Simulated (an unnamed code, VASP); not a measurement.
**Cross-check of W2C between VASP and the unnamed code**

One calculation is typed for both programs; each brings its own data sets. How far apart do they land? The cell is taken from a series of runs on this material, whose earlier steps may have relaxed, scaled, displaced or heated it; both programs get it as it stands.

Main program and level: unnamed code; plane waves, with VASP 6.6.1 beside it; PBE.

## 1. Set-up

The cell holds 3 atoms: 1 C and 2 W. Its edges and angles: a = 2.874 Å, b = 2.831 Å, c = 28.600 Å, α = 90.0°, β = 90.0°, γ = 120.5°. Vacuum lies along c.

## 2. The unnamed code: zone-centre phonons, PBE

The unnamed code runs on its PAW soft_1 files.

Second derivatives magnify differences that forces hide, and they need a tight electronic threshold.

Contents of input.yaml:

```yaml
crystal:
  lattice:
    - [2.8739283236, 0.0, 0.0]
    - [-1.4369641618, 2.4391170381, 0.0]
    - [0.0, 0.0, 28.6]
  atoms:
    - { symbol: C, position: [0.0, 0.0, 0.3496503497] }
    - { symbol: W, position: [0.3371765828, 0.6743531656, 0.3966542501] }
    - { symbol: W, position: [0.6628234172, 0.3256468344, 0.3026464493] }
  periodic: [true, true, false]
kpoints:
  mp_grid: { grid: [18, 18, 1] }
hamiltonian:
  xc: pbe
  pseudopotentials: { kind: paw, paw: { folder: soft_1 } }
scf:
  occupations: { method: methfessel_paxton, width: 0.2 }
output:
  eigenvalues: true
phonons:
  method: dfpt
```

Command:

```bash
$ dft run input.yaml --threads 4 --pin off --max-ram 16384MiB --backend cpu --events-out ev --progress --plain --runs-dir out
```

Numbers of over 12 decimals in the logs are rounded to 6 here.

Output:

```text
Warning: crystal.symmetry: narrowed to the stabiliser of the run's FFT grids — unitary ops 4 → 2. A phonons.method: dfpt run fills in the rows of the dynamical matrix that it does not solve by its symmetry operations, which is exact only for operations that map its FFT grids onto themselves: filled in by any other, the frequencies could depend on the order in which like atoms are typed, or, by more than the grids' own error, on where the crystal sits among the grids' points. Excluded: 2 operations. The run can therefore solve more perturbations, solve them on more k-points, or both, and cost more. [rest of the remark cut]
Engine: dft, aarch64-unknown-linux-gnu
Pseudopotentials: kind: paw
Pseudopotential: C, paw, valence charge 4, recommended cutoff 420 eV (normal), soft_1/C.paw
Pseudopotential: W, paw, valence charge 14, recommended cutoff 420 eV (normal), soft_1/W.paw
Functional definition: PBE
  parameter kappa = 0.804
  parameter beta = 0.066725
  exchange = pbe_x(kappa = kappa, mu = beta*pi^2/3)
  correlation = pbe_c(beta = beta)
Crystal: 3 atoms, lattice volume = 200.482 Å³
Basis set: ecut = 420 eV, 3943 PW (Γ), exchange–correlation on 40×40×384 points (8 copies of the dense FFT grid, shifted against one another)
Bands: 20, of which v1, the nominal top of the filled ones, is band 16 counted from 1 (15 counted from 0)
Symmetry: 4 space group operations
k-points: 91 of 324 (irreducible under 2 space group operations, time reversal used)
Non-local potential: C, projectors of the file, l = 0: 2, l = 1: 2, l = 2: 1
Non-local potential: W, projectors of the file, l = 0: 3, l = 1: 2, l = 2: 2, l = 3: 1
PAW form: soft (Blöchl's): semilocal exchange-correlation on the pseudo side does not see the compensation charge
PAW one-centre angular grid: C, 110 points (default); XC on 64 Gauss nodes
PAW one-centre angular grid: W, 590 points (default); XC on 64 Gauss nodes
Initial density: superposition of atomic densities (neutral atoms: chi_scale 0, normalization atom)
Initial wavefunctions: pseudopotential atomic-orbital guess
Functional: x = pbe(κ = 0.804, μ = 0.219515), c = pbe(β = 0.066725)
SCF iter   1: F=—  HF=-21022.464111 eV  |F-HF|=—  |Δ(HF+E_count)|=         —  Δρ=5.48e-2  dr2=1.35e1  ethr=3.10e-3  ⟨swp⟩=12.1  Hψ=33365  notcnv=0
automatic band count: the SCF goes on with 24 bands, as 20 were too few: they end inside the smearing window of the response
preconditioner: auto → LDOS  [metal: Δε(μ)=0.022 eV  Ē_g=9.472 eV  σ=0.200 eV  W_gap=0.09  n_scr=18 (ndim 8)  ℏωp=10.5 eV  f_vac=0.735  D(μ)=1.36/eV (n_scr^D=10)  β→1.0]
SCF iter   2: F=—  HF=-21025.449622 eV  |F-HF|=—  |Δ(HF+E_count)|=    2.99e0  S|Δr|=    0.00e0  Δρ=7.72e-2  dr2=3.11e1  ethr=3.10e-3  ⟨swp⟩=5.4  Hψ=7616  notcnv=0  defer=229  recentre
SCF iter   3: F=—  HF=-21019.821396 eV  |F-HF|=—  |Δ(HF+E_count)|=    5.63e0  S|Δr|=    0.00e0  Δρ=1.14e-2  dr2=7.39e-1  ethr=3.10e-3  ⟨swp⟩=5.0  Hψ=7503  notcnv=0  defer=180
SCF iter   4: F=—  HF=-21019.698226 eV  |F-HF|=—  |Δ(HF+E_count)|=   1.23e-1  S|Δr|=    0.00e0  Δρ=2.42e-3  dr2=1.02e-2  ethr=2.31e-3  ⟨swp⟩=3.1  Hψ=4376  notcnv=0  defer=243
SCF iter   5: F=—  HF=-21019.702577 eV  |F-HF|=—  |Δ(HF+E_count)|=   4.35e-3  S|Δr|=    0.00e0  Δρ=8.33e-4  dr2=1.41e-3  ethr=3.18e-5  ⟨swp⟩=3.7  Hψ=4975  notcnv=0  defer=245
SCF iter   6: F=—  HF=-21019.702458 eV  |F-HF|=—  |Δ(HF+E_count)|=   1.18e-4  S|Δr|=    0.00e0  Δρ=2.86e-4  dr2=1.03e-4  ethr=4.39e-6  ⟨swp⟩=4.2  Hψ=4608  notcnv=0  defer=245
SCF iter   7: F=—  HF=-21019.702541 eV  |F-HF|=—  |Δ(HF+E_count)|=   8.30e-5  S|Δr|=    0.00e0  Δρ=9.12e-5  dr2=1.64e-5  ethr=3.21e-7  ⟨swp⟩=3.6  Hψ=4428  notcnv=0  defer=245
SCF iter   8: F=—  HF=-21019.702546 eV  |F-HF|=—  |Δ(HF+E_count)|=   4.62e-6  S|Δr|=    0.00e0  Δρ=1.91e-5  dr2=7.00e-7  ethr=5.11e-8  ⟨swp⟩=3.3  Hψ=4062  notcnv=0  defer=245
SCF iter   9: F=—  HF=-21019.702672 eV  |F-HF|=—  |Δ(HF+E_count)|=   1.26e-4  S|Δr|=    0.00e0  Δρ=4.30e-6  dr2=2.34e-8  ethr=2.19e-9  ⟨swp⟩=3.8  Hψ=4632  notcnv=0  defer=245
SCF iter  10: F=—  HF=-21019.702672 eV  |F-HF|=—  |Δ(HF+E_count)|=   2.56e-8  S|Δr|=    0.00e0  Δρ=6.76e-7  dr2=1.18e-9  ethr=7.32e-11  ⟨swp⟩=4.2  Hψ=5072  notcnv=0  defer=245
SCF iter  11: F=—  HF=-21019.702672 eV  |F-HF|=—  |Δ(HF+E_count)|=   3.22e-9  S|Δr|=    0.00e0  Δρ=1.24e-7  dr2=2.77e-11  ethr=3.68e-12  ⟨swp⟩=3.7  Hψ=4565  notcnv=0  defer=245
SCF iter  12: F=-21019.702672 eV  HF=-21019.702672 eV  |F-HF|=3.64e-11  |Δ(HF+E_count)|=  3.97e-10  S|Δr|=    0.00e0  Δρ=3.26e-8  dr2=2.28e-12  ethr=1.00e-12  ⟨swp⟩=25.9  Hψ=22729  notcnv=0
SCF 1 converged in 12 iterations: F = -21019.702672 eV  dr2 = 2.28e-12
  greatest PAW one-centre occupation: 0.999 electrons in one spin orbital (limit 2), on the W atom at site 2 (counted from 0), in its partial waves of l = 0
DFPT response loops at Γ: preconditioner auto → none (partly filled bands, converged f_vac=0.741); β = 0.50; Broyden in place of MSR1
SCF converged after 12 iterations
Stability not checked: this state was not tested for a lower state beside it, because cold or Methfessel-Paxton smearing, or corrected tetrahedra, fill the levels in a way that the test cannot read (fill_not_monotonic; see scf.lower_state_search)
Free energy (F): -21019.702672 eV
Harris-Foulkes:  -21019.702672 eV  (|F-HF|=3.64e-11)
Internal energy: -21019.702469 eV  (E = F + TS)
E sigma→0 (E₀):  -21019.702621 eV
Entropy (-TS):   -0.000202 eV (-0.067 meV/atom)
Fermi energy:    -5.165981 eV
Step filling:    the computed levels leave a gap of 0.0008 eV = 0.0 smearing widths at the electron count; against every level under it full and every level over it empty, smearing changes F+E_penalty+E_count by -0.381 meV and its σ→0 estimate by -0.330 meV
--- Per-component energies (eV) ---
  E_band       = -996.953026
  E_kinetic    = 929.622534
  E_local      = -75324.128364  (includes V_loc(G=0)·N_el)
  E_nonlocal   = -26.858644
  E_hartree    = 37137.471711
  E_xc         = -580.794660
  E_vxc        = -518.502174  (∫ρ·V_xc dr)
  E_paw        = -17255.398791  (= ΣΔE_a)
  E_vpaw       = -332.030176  (= ΣTr[D̂ρ^β])
  E_aug_tail   = 0.000311  (compensation charges beyond the density's cutoff)
  E_ewald      = 34100.383435
  E_smearing   = -0.000202  (= −TS)
  E_closure    = 0.000000  (closes the sum)
  Σ components = -21019.702672   (vs F -21019.702672, Δ=0.00e0)
--- Band table (eV; the first three rows and the last of 91) ---
  k-point 0: bands = [... 12 lower, -8.7588, -6.2121, -6.1608, -6.1434, -5.7088, -3.7716, -3.7400, -3.7029, ... 4 higher]
  k-point 1: bands = [... 12 lower, -8.9169, -6.2923, -6.0657, -6.0470, -5.9237, -4.1941, -4.0796, -3.4242, ... 4 higher]
  k-point 2: bands = [... 12 lower, -8.8261, -6.5246, -6.4621, -5.8931, -5.7104, -4.4766, -4.2951, -3.3001, ... 4 higher]
  k-point 90: bands = [... 12 lower, -7.5836, -6.7763, -6.5859, -5.8613, -4.3246, -3.3429, -2.1456, -1.0828, ... 4 higher]
--- Phonons (Γ-DFPT): 9 representative perturbations + reference, on 91 of 324 k-points (Σ response iterations 46) ---
  ASR residual: 1.562e-5 → 0.000e0 eV/Å²; symmetrization residual: 1.260e-5 eV/Å²
  The last average, over the group as it would stand without the narrowing to the FFT grids, took up to 1.791e-6 eV/Å² of the zone centre's force constants
  ASR residual per site (eV/Å²): 1.56e-5 1.27e-5 1.27e-5
  Γ frequencies (cm⁻¹): 0.00 0.00 0.00 97.27 100.06 170.19 571.41 575.92 722.40
  non-analytic LO–TO correction: not included (Born effective charges unavailable; polar crystals: no LO–TO splitting at Γ)
```

The job ended after 1.9 min (4 threads of Arm Neoverse V2, shared host; peak memory 1.4 GiB).

(Continued in part 2 of 2.)

[Lines on the potential files, build, host, timing and source positions are cut from VASP's logs without a mark.]

[Logs are printed without paths, hosts, clocks, repeated set-up lines and the standing remarks that a program may print on its own settings, such as how far it seeks lower states.]

[Hosts, paths, dates, database ids (printed as entryN), source tags and the programs' standing remarks are cut or masked in the printed files.]

[VASP runs that did not converge can be left out without a line of their own.]
